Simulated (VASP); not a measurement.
# SrO with PBE: from relaxation to properties, part 4 of 5

Wanted: the relaxed cell of SrO and its properties. The start is a cell from a database of measured crystal structures.

VASP 6.6.1, plane waves and PAW; the level of theory is named at each step.

So far, gap on the k-mesh (eV): step 2 (full relaxation (PBE)) 3.28; step 3 (second relaxation) 3.38; step 6 (density of states (PBE)) 3.32; step 9 (starting orbitals for the hybrid) 3.46.

## 10. Band structure (HSE06)

This step: HSE06; plane waves and PAW (Sr_sv, O) (VASP 6.6.1).

HSE06 mixes in a quarter of exact exchange at short range, at far higher cost; in semiconductors this cures much of the gap error, while metals seldom gain.

The input, INCAR:

```
SYSTEM = SrO
PREC = Accurate
ENCUT = 520
EDIFF = 1E-06
NELM = 100
ISMEAR = 0
SIGMA = 0.05
LREAL = .FALSE.
ALGO = Normal
LHFCALC = .TRUE.
AEXX = 0.25
GGA = PE
HFSCREEN = 0.2
LASPH = .TRUE.
NBANDS = 14
PRECFOCK = Fast
LORBIT = 11
LWAVE = .FALSE.
LCHARG = .FALSE.
KPAR = 2
```

The input, POSCAR:

```
SrO
1.0
    0.0000000000      2.6023968496      2.6023968496
    2.6023968496      0.0000000000      2.6023968496
    2.6023968496      2.6023968496      0.0000000000
Sr O
1 1
Direct
    0.0000000000      0.0000000000      0.0000000000
    0.5000000000      0.5000000000      0.5000000000
```

The input, KPOINTS:

```
Automatic mesh
0
Gamma
5 5 5
0 0 0
```

The input, KPOINTS_OPT:

```
Line mode
6
Line-mode
Reciprocal
  0.00000000   0.00000000   0.00000000 GAMMA
  0.50000000   0.00000000   0.50000000 X

  0.50000000   0.00000000   0.50000000 X
  0.50000000   0.25000000   0.75000000 W

  0.50000000   0.25000000   0.75000000 W
  0.37500000   0.37500000   0.75000000 K

  0.37500000   0.37500000   0.75000000 K
  0.00000000   0.00000000   0.00000000 GAMMA

  0.00000000   0.00000000   0.00000000 GAMMA
  0.50000000   0.50000000   0.50000000 L

  0.50000000   0.50000000   0.50000000 L
  0.62500000   0.25000000   0.62500000 U

  0.62500000   0.25000000   0.62500000 U
  0.50000000   0.25000000   0.75000000 W

  0.50000000   0.25000000   0.75000000 W
  0.50000000   0.50000000   0.50000000 L

  0.50000000   0.50000000   0.50000000 L
  0.37500000   0.37500000   0.75000000 K

  0.62500000   0.25000000   0.62500000 U
  0.50000000   0.00000000   0.50000000 X
```

Potentials, in the order of the species: Sr_sv and O (PBE family, release 64).

The WAVECAR or CHGCAR of an earlier step is read.

Launch:

```console
$ mpirun -np 2 vasp_std
```

The log of the run:

```text
[banner, memory and clock lines left out]
running    2 mpi-ranks, on    1 nodes
 distrk:  each k-point on    1 cores,    2 groups
 distr:  one band on    1 cores,    1 groups

 POSCAR found type information on POSCAR SrO
 POSCAR found :  2 types and       2 ions
 LDA part: xc-table for (Slater+PW92), standard interpolation
 found WAVECAR, reading the header
 POSCAR, INCAR and KPOINTS ok, starting setup
 FFT: planning ... GRIDC
 FFT: planning ... GRID_SOFT
 FFT: planning ... GRID
 reading WAVECAR
 the WAVECAR file was read successfully
 initial charge from wavefunction
 entering main loop
       N       E                     dE             d eps       ncg     rms          rms(c)
DAV:   1    -0.142043777494E+02   -0.14204E+02   -0.23095E-01   286   0.580E+00    0.241E+00
DAV:   2    -0.142002612553E+02    0.41165E-02   -0.23038E-02   352   0.147E+00    0.118E+00
DAV:   3    -0.141998838817E+02    0.37737E-03   -0.34016E-03   310   0.529E-01    0.599E-01
DAV:   4    -0.141993211895E+02    0.56269E-03   -0.65115E-04   334   0.237E-01    0.333E-01
DAV:   5    -0.141992030411E+02    0.11815E-03   -0.27445E-04   328   0.140E-01    0.202E-01
DAV:   6    -0.141991597668E+02    0.43274E-04   -0.24452E-05   440   0.592E-02    0.113E-01
DAV:   7    -0.141991495793E+02    0.10188E-04   -0.10245E-05   338   0.347E-02    0.613E-02
DAV:   8    -0.141991473821E+02    0.21972E-05   -0.39480E-06   368   0.200E-02    0.345E-02
DAV:   9    -0.141991469818E+02    0.40023E-06   -0.11331E-06   206   0.111E-02
   1 F= -.14199147E+02 E0= -.14199147E+02  d E =-.130165E-12
 Start KPOINTS_OPT (optional k-point list driver)
k-point batch [1-10\60]
       N       E                     dE             ncg
DAV:   1    -0.913307847461E+03   -0.52892E+04      280
DAV:   2    -0.181701810926E+04   -0.90371E+03      364
DAV:   3    -0.187984302098E+04   -0.62825E+02      332
DAV:   4    -0.188153859744E+04   -0.16956E+01      428
DAV:   5    -0.188157556252E+04   -0.36965E-01      376
DAV:   6    -0.188157605466E+04   -0.49215E-03      396
DAV:   7    -0.188157606600E+04   -0.11333E-04      314
DAV:   8    -0.188157606621E+04   -0.21160E-06      212
[...]
k-point batch [51-60\60]
       N       E                     dE             ncg
DAV:   1    -0.103489611143E+04   -0.72399E+04      280
DAV:   2    -0.185149499493E+04   -0.81660E+03      346
DAV:   3    -0.190341826599E+04   -0.51923E+02      396
DAV:   4    -0.190484892644E+04   -0.14307E+01      424
DAV:   5    -0.190487969885E+04   -0.30772E-01      428
DAV:   6    -0.190488020784E+04   -0.50899E-03      378
DAV:   7    -0.190488021612E+04   -0.82839E-05      338
DAV:   8    -0.190488021633E+04   -0.20795E-06      272
```

Wall time 14 min (2 MPI ranks of AMD EPYC 7R43, shared host); peak memory 0.47 GiB; 29 min of CPU time.

OUTCAR, selected parts (step 10):

```text
   k-points           NKPTS =     10   k-points in BZ     NKDIM =    125   number of bands    NBANDS=     14

   NELECT =      16.0000    total number of electrons

  exchange ACFDT corr.  =         0.00000000  see jH, gK, PRB 81, 115126

 E-fermi :   0.6644

 k-point     1 :       0.0000    0.0000    0.0000
  band No.  band energies     occupation
    ...
      4     -14.4290      2.00000
      5     -14.4290      2.00000
      6       0.4279      2.00000
      7       0.4279      2.00000
      8       0.4279      2.00000
      9       5.6386      0.00000
     10       8.2287      0.00000
     11       8.2287      0.00000
     12       8.2287      0.00000
     13      10.3995      0.00000
    ...

 POSITION                                       TOTAL-FORCE (eV/Angst)
 -----------------------------------------------------------------------------------
      0.00000      0.00000      0.00000        -0.000000      0.000000      0.000000
      2.60240      2.60240      2.60240         0.000000     -0.000000     -0.000000
 -----------------------------------------------------------------------------------
    total drift:                               -0.000001      0.000000     -0.000000

  FREE ENERGIE OF THE ION-ELECTRON SYSTEM (eV)
  ---------------------------------------------------
  free  energy   TOTEN  =       -14.1991469818 eV

  energy  without entropy=      -14.1991469818  energy(sigma->0) =      -14.19914698

[... 7 parts as in an earlier step ...]

[... 9 further parts left out ...]
```

The k-mesh is coarse for exact exchange; levels may shift by about 0.1 eV on a finer one. The PAW data sets were made with PBE, which is usual practice but a small mismatch for other functionals.

Numbers from this step:

| Quantity | Value |
| --- | --- |
| SCF cycles | 9 |
| free energy (TOTEN) | -14.20 eV |
| Fermi energy | 0.6644 eV |
| least gap on mesh and path | 4.770 eV |
| least direct gap on mesh and path | 4.898 eV |
| conduction bottom at k | 0.5, 0, 0.5 |
| least direct gap at k | 0.5, 0, 0.5 |

Electronic bands along the path, in eV, zero at the valence-band top; v1 is the highest filled band, c1 the lowest empty one:

| point | v3 | v2 | v1 | c1 | c2 | c3 | c4 |
| --- | --- | --- | --- | --- | --- | --- | --- |
| Γ | 0.00 | 0.00 | 0.00 | 5.21 | 7.80 | 7.80 | 7.80 |
| 0.40 of the way | -1.25 | -0.13 | -0.13 | 6.37 | 6.75 | 9.38 | 9.38 |
| X | -0.55 | -0.13 | -0.13 | 4.77 | 9.29 | 11.81 | 11.83 |
| 0.40 of the way | -0.55 | -0.50 | -0.24 | 5.30 | 9.65 | 10.40 | 12.17 |
| W | -1.15 | -0.50 | -0.50 | 7.54 | 7.54 | 10.16 | 12.80 |
| 0.40 of the way | -1.10 | -0.54 | -0.51 | 6.76 | 8.49 | 10.19 | 12.53 |
| K | -0.98 | -0.60 | -0.56 | 6.28 | 9.45 | 10.27 | 11.82 |
| 0.40 of the way | -1.70 | -1.01 | -0.41 | 7.50 | 8.26 | 9.53 | 10.22 |
| Γ | 0.00 | 0.00 | 0.00 | 5.21 | 7.80 | 7.80 | 7.80 |
| 0.40 of the way | -0.93 | -0.43 | -0.43 | 6.77 | 7.54 | 8.57 | 8.57 |
| L | -2.20 | -1.13 | -1.13 | 8.09 | 9.70 | 10.51 | 10.51 |
| 0.60 of the way | -1.56 | -0.89 | -0.78 | 7.48 | 8.71 | 10.83 | 11.02 |
| U | -0.98 | -0.60 | -0.56 | 6.28 | 9.45 | 10.27 | 11.82 |
| 0.60 of the way | -1.10 | -0.54 | -0.51 | 6.76 | 8.49 | 10.19 | 12.53 |
| W | -1.15 | -0.50 | -0.50 | 7.54 | 7.54 | 10.16 | 12.80 |
| 0.60 of the way | -1.78 | -0.97 | -0.91 | 7.98 | 8.51 | 10.89 | 10.96 |
| L | -2.20 | -1.13 | -1.13 | 8.09 | 9.70 | 10.51 | 10.51 |
| 0.40 of the way | -1.87 | -1.01 | -0.95 | 7.95 | 8.78 | 10.73 | 11.00 |
| K | -0.98 | -0.60 | -0.56 | 6.28 | 9.45 | 10.27 | 11.82 |
| jump to U | -0.98 | -0.60 | -0.56 | 6.28 | 9.45 | 10.27 | 11.82 |
| 0.40 of the way | -0.56 | -0.50 | -0.33 | 5.36 | 9.74 | 10.46 | 12.19 |
| X | -0.55 | -0.13 | -0.13 | 4.77 | 9.29 | 11.81 | 11.83 |

Of the projections kept (Sr, O), the largest for each band there; the rest of the weight can lie on other orbitals:

| point | v3 | v2 | v1 | c1 | c2 | c3 | c4 |
| --- | --- | --- | --- | --- | --- | --- | --- |
| Γ | O 0.98 | O 0.98 | O 0.98 | Sr 0.61 | Sr 1.00 | Sr 1.00 | Sr 1.00 |
| X | O 0.85 | O 0.93 | O 0.93 | Sr 1.00 | Sr 0.82 | Sr 1.00 | O 0.57 |
| W | O 0.91 | O 0.87 | O 0.87 | Sr 0.79 | Sr 0.79 | Sr 0.87 | Sr 1.00 |
| K | O 0.88 | O 0.90 | O 0.85 | Sr 0.84 | Sr 0.71 | Sr 0.83 | Sr 1.00 |
| Γ | O 0.98 | O 0.98 | O 0.98 | Sr 0.61 | Sr 1.00 | Sr 1.00 | Sr 1.00 |
| L | O 0.85 | O 0.88 | O 0.88 | Sr 0.54 | Sr 0.86 | Sr 0.87 | Sr 0.87 |

The electronic bands as a text plot (rows in eV, shown from -2.2 to 7.8 only):

```
    7.6 |+                  ++  ++++++++     +    +++      +
    7.2 | ++          +       ++                 +
    6.8 |   +        + +             +        +             +
    6.3 |   +           ++                     ++            +
    5.9 | ++        +           +                             +
    5.5 |    ++    +               ++
    5.1 |+     ++ +              ++                            +
    4.7 |        +                                              +
    4.3 |
    3.8 |
    3.4 |
    3.0 |
    2.6 |
    2.2 |
    1.8 |
    1.3 |
    0.9 |
    0.5 |
    0.1 |***                    ***
   -0.3 |   ************  *******  ***           **           ***
   -0.7 | **   ******* ***    **     ***     ****  ****    ******
   -1.2 |   ***      ***********        ***** ****** ****** **
   -1.6 |                 ****        **     *      *      *
   -2.0 |                               *****        ******
         Γ       X    W  K        Γ      L     U  W     L   K|U X
```

The gap moves by +1.49 eV against PBE, which ran on another mesh.

## 11. Bands along the symmetry lines (TB-mBJ)

This step: TB-mBJ; plane waves and PAW (Sr_sv, O) (VASP 6.6.1).

The mesh alone shows little of the dispersion and can miss band extrema, so KPOINTS_OPT adds a path through the symmetry points after the self-consistent cycle. TB-mBJ is a local potential fitted to gaps: it costs far less than a hybrid but gives no energy.

The input, INCAR:

```
SYSTEM = SrO
PREC = Accurate
ENCUT = 520
EDIFF = 1E-06
NELM = 150
ISMEAR = 0
SIGMA = 0.05
LREAL = .FALSE.
ALGO = Normal
METAGGA = MBJ
LASPH = .TRUE.
NBANDS = 20
LORBIT = 11
LWAVE = .FALSE.
LCHARG = .FALSE.
KPAR = 2
```

POSCAR is that of step 10.

The input, KPOINTS:

```
Automatic mesh
0
Gamma
7 7 7
0 0 0
```

Changes to KPOINTS_OPT since step 10:

```diff
@@ -1,3 +1,3 @@
 Line mode
-6
+16
 Line-mode
```

Launch:

```console
$ mpirun -np 2 vasp_std
```

The log of the run:

```text
[banner, memory and clock lines left out]
running    2 mpi-ranks, on    1 nodes
[...]
|                                                                             |
|               ----> ADVICE to this user running VASP <----                  |
|                                                                             |
|     You enforced a specific xc type in the INCAR file but a different       |
|     [... a line on the potential file left out ...]
|     I HOPE YOU KNOW WHAT YOU ARE DOING!                                     |
|                                                                             |

 LDA part: xc-table for (None), standard interpolation
 POSCAR, INCAR and KPOINTS ok, starting setup
[...]
entering main loop
       N       E                     dE             d eps       ncg     rms          rms(c)
DAV:   1     0.240912597588E+03    0.24091E+03   -0.80529E+03   800   0.779E+02
DAV:   2     0.163589177990E+03   -0.77323E+02   -0.71921E+02  1000   0.188E+02
DAV:   3     0.160178489786E+03   -0.34107E+01   -0.33720E+01  1144   0.314E+01
DAV:   4     0.160135636732E+03   -0.42853E-01   -0.42836E-01   952   0.339E+00
[...]
DAV:   8     0.161597849986E+03    0.19141E+01   -0.21778E+00   872   0.112E+01    0.915E+00
DAV:   9     0.161570984474E+03   -0.26866E-01   -0.12263E+00   884   0.119E+01    0.528E+00
DAV:  10     0.162793518285E+03    0.12225E+01   -0.30167E-01   848   0.639E+00    0.614E+00
[... 130 further cycles ...]
DAV: 141     0.163221200925E+03    0.14271E-03   -0.47574E-09   400   0.882E-04    0.261E-04
DAV: 142     0.163221079733E+03   -0.12119E-03   -0.41121E-09   400   0.793E-04    0.175E-04
DAV: 143     0.163221172854E+03    0.93121E-04   -0.25664E-09   400   0.662E-04    0.181E-04
DAV: 144     0.163221084174E+03   -0.88680E-04   -0.17659E-09   400   0.559E-04    0.135E-04
[...]
DAV: 148     0.163221101007E+03   -0.54012E-04   -0.60864E-10   400   0.326E-04    0.766E-05
DAV: 149     0.163221144310E+03    0.43302E-04   -0.44824E-10   400   0.284E-04    0.872E-05
DAV: 150     0.163221106372E+03   -0.37938E-04   -0.30228E-10   400   0.239E-04
|                                                                             |
|           W    W    AA    RRRRR   N    N  II  N    N   GGGG   !!!           |
|           W    W   A  A   R    R  NN   N  II  NN   N  G    G  !!!           |
|           W    W  A    A  R    R  N N  N  II  N N  N  G       !!!           |
|           W WW W  AAAAAA  RRRRR   N  N N  II  N  N N  G  GGG   !            |
|           WW  WW  A    A  R   R   N   NN  II  N   NN  G    G                |
|           W    W  A    A  R    R  N    N  II  N    N   GGGG   !!!           |
|                                                                             |
|     The electronic self-consistency was not achieved in the given           |
|     number of steps (NELM). The forces and other quantities evaluated       |
|     might not be reliable so examine the results carefully. If you find     |
|     spurious results, we suggest increasing NELM, if you were close to      |
|     convergence or switching to a different ALGO or adjusting the           |
|     density mixing parameters otherwise.                                    |
|                                                                             |

   1 F= 0.16322111E+03 E0= 0.16322111E+03  d E =-.232475E-28
 Start KPOINTS_OPT (optional k-point list driver)
k-point batch [1-20\160]
       N       E                     dE             ncg
DAV:   1    -0.141264526382E+04   -0.89233E+04      800
DAV:   2    -0.303961299046E+04   -0.16270E+04      968
DAV:   3    -0.309854709974E+04   -0.58934E+02     1116
DAV:   4    -0.309963062815E+04   -0.10835E+01     1064
DAV:   5    -0.309963813894E+04   -0.75108E-02     1024
DAV:   6    -0.309963831845E+04   -0.17950E-03     1052
DAV:   7    -0.309963832358E+04   -0.51358E-05      940
DAV:   8    -0.309963832375E+04   -0.16615E-06      716
[...]
k-point batch [141-160\160]
       N       E                     dE             ncg
DAV:   1    -0.149515893149E+04   -0.14151E+05      808
DAV:   2    -0.307578836620E+04   -0.15806E+04     1028
DAV:   3    -0.312927598589E+04   -0.53488E+02     1124
DAV:   4    -0.313042582224E+04   -0.11498E+01      908
DAV:   5    -0.313044807115E+04   -0.22249E-01     1048
DAV:   6    -0.313044880913E+04   -0.73798E-03      916
DAV:   7    -0.313044883494E+04   -0.25814E-04     1000
DAV:   8    -0.313044883582E+04   -0.88041E-06      640
```

Wall time 3.4 min (2 MPI ranks); peak memory 0.27 GiB.

## Going back to the run that failed

The band run in step 11 didn't reach self-consistency in the 150 steps that NELM allowed. Late in its longest cycle it stood at:

```text
DAV: 148     0.163221101007E+03   -0.54012E-04   -0.60864E-10   400   0.326E-04    0.766E-05
DAV: 149     0.163221144310E+03    0.43302E-04   -0.44824E-10   400   0.284E-04    0.872E-05
DAV: 150     0.163221106372E+03   -0.37938E-04   -0.30228E-10   400   0.239E-04
```

VASP says so:

```text
 -----------------------------------------------------------------------------
|                                                                             |
|           W    W    AA    RRRRR   N    N  II  N    N   GGGG   !!!           |
|           W    W   A  A   R    R  NN   N  II  NN   N  G    G  !!!           |
|           W    W  A    A  R    R  N N  N  II  N N  N  G       !!!           |
|           W WW W  AAAAAA  RRRRR   N  N N  II  N  N N  G  GGG   !            |
|           WW  WW  A    A  R   R   N   NN  II  N   NN  G    G                |
|           W    W  A    A  R    R  N    N  II  N    N   GGGG   !!!           |
|                                                                             |
|     The electronic self-consistency was not achieved in the given           |
|     number of steps (NELM). The forces and other quantities evaluated       |
|     might not be reliable so examine the results carefully. If you find     |
|     spurious results, we suggest increasing NELM, if you were close to      |
|     convergence or switching to a different ALGO or adjusting the           |
|     density mixing parameters otherwise.                                    |
|                                                                             |
 -----------------------------------------------------------------------------
```

The new tries, beside the failed run:

| run | outcome | wall time |
| --- | --- | --- |
| first run | not converged after 150 cycles | 3.4 min |
| the same settings | not converged after 150 cycles | 1.8 min |
| more electronic steps | converged after 268 cycles | 3 min |

The first run was on 2 MPI ranks of AMD EPYC 7R43 (Zen 3), shared host. The new runs used another build of VASP 6.6.1, on 4 MPI ranks of AMD EPYC (Zen 3) in a virtual machine, shared host. The input that worked differs from the first in these lines:

```diff
-NELM = 150
+NELM = 400
-KPAR = 2
+KPAR = 4
```

KPAR shares the k points among the ranks. Started by `mpirun -np 4 vasp_std`, it ends with:

```text
DAV: 266     0.163221110828E+03   -0.14419E-05   -0.33106E-12   400   0.164E-05    0.128E-05
DAV: 267     0.163221112360E+03    0.15313E-05    0.73978E-13   400   0.975E-06    0.664E-06
DAV: 268     0.163221112857E+03    0.49697E-06   -0.15597E-12   400   0.662E-06
   1 F= 0.16322111E+03 E0= 0.16322111E+03  d E =-.213907E-28
```

Among its results: gap 4.901 eV.

(Continued in part 5 of 5.)

[Lines on the potential files, build, host, timing and source positions are cut from VASP's logs without a mark.]

[Logs are printed without paths, hosts, clocks, repeated set-up lines and the standing remarks that a program may print on its own settings, such as how far it seeks lower states.]

[Hosts, paths, dates, database ids (printed as entryN), source tags and the programs' standing remarks are cut or masked in the printed files.]
